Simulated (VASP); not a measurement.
# BN (F-43m) in VASP: notebook

Aim: see how the results for BN move with the level of theory and the settings. Levels: PBEsol, LDA, PBE, PBE+D3(BJ). Tasks: relaxation of cell and atoms.

All numbers are computed with VASP 6.6.1; they aren't measurements. Logs are shortened: lines on timing, memory, paths and dates and some standing lists are left out, and cuts for length are marked.

### 1 Starting point

The structure is cubic, space group F-43m (No. 216). The conventional cell has a = 3.626 Å, b = 3.626 Å, c = 3.626 Å, α = 90.00°, β = 90.00°, γ = 90.00°. B (site symmetry -43m) is surrounded by 4 N at 1.57 Å. N (site symmetry -43m) has 4 B at 1.57 Å as nearest neighbours.

The cell is a database's computed one.

### 2 Relaxation of cell and atoms, PBEsol

Input file INCAR:

```
ALGO     = Normal         # electronic algorithm
EDIFF    = 1E-7           # SCF threshold, eV
EDIFFG   = -0.005         # ionic threshold
ENCUT    = 600            # plane-wave cutoff, eV
GGA      = PS             # functional
IBRION   = 2              # ionic algorithm
ISIF     = 3              # what is computed and relaxed
ISMEAR   = 0              # smearing method
LASPH    = True           # aspherical terms in the spheres
LCHARG   = False          # write CHGCAR
LREAL    = False          # projectors in reciprocal space
LWAVE    = False          # write WAVECAR
NELM     = 100            # most SCF steps
NSW      = 90             # ionic steps
PREC     = Accurate       # precision mode
SIGMA    = 0.02           # smearing width, eV
```

Input file KPOINTS:

```
k-points
0
Gamma
  12 12 12
```

Input file POSCAR:

```
BN
1.0
    0.0000000000      1.8130010000      1.8130010000
    1.8130010000      0.0000000000      1.8130010000
    1.8130010000      1.8130010000      0.0000000000
B N
1 1
Direct
    0.0000000000      0.0000000000      0.0000000000
    0.2500000000      0.2500000000      0.2500000000
```

Potentials or basis: VASP PAW PBE potentials, release 64 (B, N).

The run is started by

```sh
> cat potpaw_PBE.64/B/POTCAR potpaw_PBE.64/N/POTCAR > POTCAR
> mpirun -np 1 vasp_std > vasp.out
```

OUTCAR:

```text
EDIFF = 1E-7
   EDIFFG = -0.005
   ENCUT = 600
   GGA = PS
   IBRION = 2
   ISIF = 3
   ISMEAR = 0
   LASPH = True
   LREAL = False
   NELM = 100
   NSW = 90
   PREC = Accurate

 ion  position               nearest neighbor table
   1  0.000  0.000  0.000-   2 1.57   2 1.57   2 1.57   2 1.57
   2  0.250  0.250  0.250-   1 1.57   1 1.57   1 1.57   1 1.57

  LATTYP: Found a face centered cubic cell.
 ALAT       =     3.6260020000

  Lattice vectors:

 A1 = (   0.0000000000,   1.8130010000,   1.8130010000)
 A2 = (   1.8130010000,   0.0000000000,   1.8130010000)
 A3 = (   1.8130010000,   1.8130010000,   0.0000000000)

Analysis of symmetry for initial positions (statically):
=====================================================================
 Subroutine PRICEL returns:
 Original cell was already a primitive cell.

 Routine SETGRP: Setting up the symmetry group for a
 face centered cubic supercell.

 Subroutine GETGRP returns: Found 24 space group operations
 (whereof 24 operations were pure point group operations)
 out of a pool of 48 trial point group operations.

The static configuration has the point symmetry T_d .

Analysis of symmetry for dynamics (positions and initial velocities):
=====================================================================
 Subroutine PRICEL returns:
 Original cell was already a primitive cell.

 Routine SETGRP: Setting up the symmetry group for a
 face centered cubic supercell.

 Subroutine GETGRP returns: Found 24 space group operations
 (whereof 24 operations were pure point group operations)
 out of a pool of 48 trial point group operations.

The dynamic configuration has the point symmetry T_d .

 Subroutine INISYM returns: Found 24 space group operations
 (whereof 24 operations are pure point group operations),
 and found     1 'primitive' translations

----------------------------------------------------------------------------------------

                                     Primitive cell

  volume of cell :      11.9186

  direct lattice vectors                    reciprocal lattice vectors
     0.000000000  1.813001000  1.813001000    -0.275785838  0.275785838  0.275785838
     1.813001000  0.000000000  1.813001000     0.275785838 -0.275785838  0.275785838
     1.813001000  1.813001000  0.000000000     0.275785838  0.275785838 -0.275785838

  length of vectors
     2.563970603  2.563970603  2.563970603     0.477675083  0.477675083  0.477675083

  position of ions in fractional coordinates (direct lattice)
     0.000000000  0.000000000  0.000000000
     0.250000000  0.250000000  0.250000000

  ion indices of the primitive-cell ions
   primitive index   ion index
                 1           1
                 2           2

----------------------------------------------------------------------------------------

 KPOINTS: k-points

Automatic generation of k-mesh.
 Grid dimensions read from file:
 generate k-points for:   12   12   12

 Generating k-lattice:

  Cartesian coordinates                     Fractional coordinates (reciprocal lattice)
    -0.022982153  0.022982153  0.022982153     0.083333333  0.000000000  0.000000000
     0.022982153 -0.022982153  0.022982153     0.000000000  0.083333333  0.000000000
     0.022982153  0.022982153 -0.022982153     0.000000000  0.000000000  0.083333333

  Length of vectors
     0.039806257  0.039806257  0.039806257

  Shift w.r.t. Gamma in fractional coordinates (k-lattice)
     0.000000000  0.000000000  0.000000000

 Subroutine IBZKPT returns following result:
 ===========================================

 Found     72 irreducible k-points:

 Following reciprocal coordinates:
            Coordinates               Weight
  0.000000  0.000000  0.000000      1.000000
  0.083333  0.000000  0.000000      8.000000
  0.166667  0.000000  0.000000      8.000000
  0.250000  0.000000  0.000000      8.000000
  0.333333  0.000000  0.000000      8.000000
  0.416667  0.000000  0.000000      8.000000
[... 16 lines left out ...]
  0.500000  0.166667  0.000000     24.000000
 -0.416667  0.166667  0.000000     24.000000
 [... further k-points ...]
   k-points           NKPTS =     72   k-points in BZ     NKDIM =     72   number of bands    NBANDS=      8
   number of dos      NEDOS =    301   number of ions     NIONS =      2
   total plane-waves  NPLWV =   8000
   dimension x,y,z NGX =    20 NGY =   20 NGZ =   20
   dimension x,y,z NGXF=    40 NGYF=   40 NGZF=   40
   ions per type =               1   1
   NGX,Y,Z   is equivalent  to a cutoff of  12.97, 12.97, 12.97 a.u.
   NGXF,Y,Z  is equivalent  to a cutoff of  25.94, 25.94, 25.94 a.u.
 SYSTEM =  unknown system
   PREC   = accura    normal or accurate (medium, high low for compatibility)
   ISTART =      0    job   : 0-new  1-cont  2-samecut
   ICHARG =      2    charge: 1-file 2-atom 10-const
   ISPIN  =      1    spin polarized calculation?
   LNONCOLLINEAR =      F non collinear calculations
   LSORBIT =      F    spin-orbit coupling
   LASPH  =      T    aspherical Exc in radial PAW
   ENCUT  =  600.0 eV  44.10 Ry    6.64 a.u.   5.12  5.12  5.12*2*pi/ulx,y,z
   NELM   =    100;   NELMIN=  2; NELMDL= -5     # of ELM steps
   EDIFF  = 0.1E-06   stopping-criterion for ELM
   LREAL  =      F    real-space projection
   EDIFFG = -.5E-02   stopping-criterion for IOM
   NSW    =     90    number of steps for IOM
   IBRION =      2    ionic relax: 0-MD 1-quasi-New 2-CG
   NFREE  =      1    steps in history (QN), initial steepest desc. (CG)
   ISIF   =      3    stress and relaxation
   ISYM   =      2    0-nonsym 1-usesym 2-fastsym
   POTIM  = 0.5000    time-step for ionic-motion
   TEBEG  =    0.0;   TEEND  =   0.0 temperature during run
   PSTRESS=    0.0 pullay stress
   NELECT =       8.0000    total number of electrons
   NUPDOWN=      -1.0000    fix difference up-down
   EMIN   =  10.00;   EMAX   =-10.00  energy-range for DOS
   EFERMI =   0.00;   METHOD = LEGACY
   ISMEAR =     0;   SIGMA  =   0.02  broadening in eV -4-tet -1-fermi 0-gaus
   EFERMI_NEDOS =   21; number of points for ismear=-14 and -15
   IALGO  =     38    algorithm
   IMIX   =      4    mixing-type and parameters
     AMIX     =   0.40;   BMIX     =  1.00
     AMIX_MAG =   1.60;   BMIX_MAG =  1.00
  volume/ion in A,a.u.               =       5.96        40.22
  Fermi-wavevector in a.u.,A,eV,Ry     =   1.433387  2.708709 27.954506  2.054598
  Thomas-Fermi vector in A             =   2.552911
   LORBIT       =      0    0 simple, 1 ext, 2 COOP (PROOUT), +10 PAW based schemes
   GGA     = PS    functional components
   LHFCALC =     F    Hartree Fock is set to
   AEXX    =    0.0000 exact exchange contribution
   IVDW    =     0    specifies the selected vdW correction
   LEPSILON=     F    determine dielectric tensor
   LRPA    =     F    only Hartree local field effects (RPA)
 conjugate gradient relaxation of ions
 non-spin polarized calculation
 Gauss-broadening in eV      SIGMA  =   0.02
  energy-cutoff  :      600.00
  volume of cell :       11.92
 maximum number of plane-waves:       415
   NGX = 11   NGY = 11   NGZ = 11

--------------------------------------- Ionic step        1  -------------------------------------------

 number of electron       7.9999999 magnetization

 Free energy of the ion-electron system (eV)
  ---------------------------------------------------
  ext. energy  EPLUGINS =         0.00000000
  ---------------------------------------------------
  free energy    TOTEN  =       -18.34775264 eV

  energy without entropy =      -18.34775264  energy(sigma->0) =      -18.34775264

------------------------ aborting loop because EDIFF is reached ----------------------------------------

  FORCE on cell =-STRESS in cart. coord.  units (eV):
  Direction    XX          YY          ZZ          XY          YZ          ZX
  --------------------------------------------------------------------------------------
  -------------------------------------------------------------------------------------
  Total       -0.4488360     -0.4488360     -0.4488360      0.0000000      0.0000000      0.0000000
  in kB      -60.3356758    -60.3356758    -60.3356758      0.0000000      0.0000000      0.0000000
  external PRESSURE =     -60.3356758 kB  Pullay stress =       0.0000000 kB
[... 57 lines left out ...]
  energy  without entropy=      -18.3474497526  energy(sigma->0) =      -18.34744975

--------------------------------------- Ionic step        3  -------------------------------------------

 number of electron       7.9999999 magnetization

 Free energy of the ion-electron system (eV)
  ---------------------------------------------------
  ext. energy  EPLUGINS =         0.00000000
  ---------------------------------------------------
  free energy    TOTEN  =       -18.35138064 eV

  energy without entropy =      -18.35138064  energy(sigma->0) =      -18.35138064

 E-fermi :   7.5552     XC(G=0): -13.0501

 val. band max:        7.4478851204   @ k =   0.0000   0.0000   0.0000
 cond. band min:      11.7320143311   @ k =   0.5000   0.5000   0.0000
 fundamental gap:      4.2841292107
 Fermi energy:         7.5552310364

 k-point     1 :       0.0000    0.0000    0.0000
  band No.  band energies     occupation
      1     -12.8842      2.00000
      2       7.4479      2.00000
      3       7.4479      2.00000
      4       7.4479      2.00000
      5      16.2419      0.00000
      6      16.2419      0.00000
      7      16.2419      0.00000
      8      17.8282      0.00000
[... 243 lines left out ...]
 k-point    24 :      -0.4167    0.1667    0.0000
  band No.  band energies     occupation
      1      -8.2143      2.00000
      2      -2.6919      2.00000
      3       3.2759      2.00000
      4       4.8465      2.00000
      5      16.6651      0.00000
      6      19.6709      0.00000
      7      19.6729      0.00000
      8      23.1369      0.00000

 [... further k-points ...]

------------------------ aborting loop because EDIFF is reached ----------------------------------------

  FORCE on cell =-STRESS in cart. coord.  units (eV):
  Direction    XX          YY          ZZ          XY          YZ          ZX
  --------------------------------------------------------------------------------------
  -------------------------------------------------------------------------------------
  Total       -0.0008778     -0.0008778     -0.0008778      0.0000000      0.0000000     -0.0000000
  in kB       -0.1199105     -0.1199105     -0.1199105      0.0000000      0.0000000     -0.0000000
  external PRESSURE =      -0.1199105 kB  Pullay stress =       0.0000000 kB
[... 17 lines left out ...]
  FREE ENERGIE OF THE ION-ELECTRON SYSTEM (eV)
  ---------------------------------------------------
  free  energy   TOTEN  =       -18.3513806444 eV

  energy  without entropy=      -18.3513806444  energy(sigma->0) =      -18.35138064

 reached required accuracy - stopping structural energy minimisation
```

Run time: 9 s. Hardware: 1 thread of Intel Xeon 6975P-C (Granite Rapids), shared host; peak memory 0.12 GiB.

What came out:

| Property | Result |
| --- | --- |
| Free energy | -18.3514 eV |
| Relaxed volume | 5.86 Å³/atom |
| Relaxed cell | a = 2.550 Å, b = 2.550 Å, c = 2.550 Å, α = 60.00°, β = 60.00°, γ = 60.00° |
| Space group after relaxing (to 0.05 Å) | F-43m (No. 216) |
| Energy gained by relaxing | 1.8 meV/atom |
| Ionic steps | 3 |
| Pressure after relaxing | 0.0 GPa |
| Band gap on the k mesh | 4.28 eV, indirect (least direct gap 8.79 eV) |

Step by step:
```tsv
step	energy change (eV)	largest force (eV/Å)	pressure (GPa)	volume (Å³)
1	0.0000	0.0000	-6.03	11.92
2	0.0003	0.0000	6.62	11.54
3	-0.0036	0.0000	-0.01	11.73
```

Final structure:
```cif
data_structure
_symmetry_space_group_name_H-M 'P 1'
_symmetry_Int_Tables_number 1
_cell_length_a 2.5503
_cell_length_b 2.5503
_cell_length_c 2.5503
_cell_angle_alpha 60.000
_cell_angle_beta 60.000
_cell_angle_gamma 60.000
_cell_volume 11.73
loop_
_atom_site_label
_atom_site_type_symbol
_atom_site_fract_x
_atom_site_fract_y
_atom_site_fract_z
_atom_site_occupancy
B1 B 0.00000 0.00000 0.00000 1
N1 N 0.25000 0.25000 0.25000 1
```

Caveat: the PAW data sets were made with another functional, which shifts forces and pressure a little. A k mesh can miss the band edges.

(Part 1 of 2 ends here.)
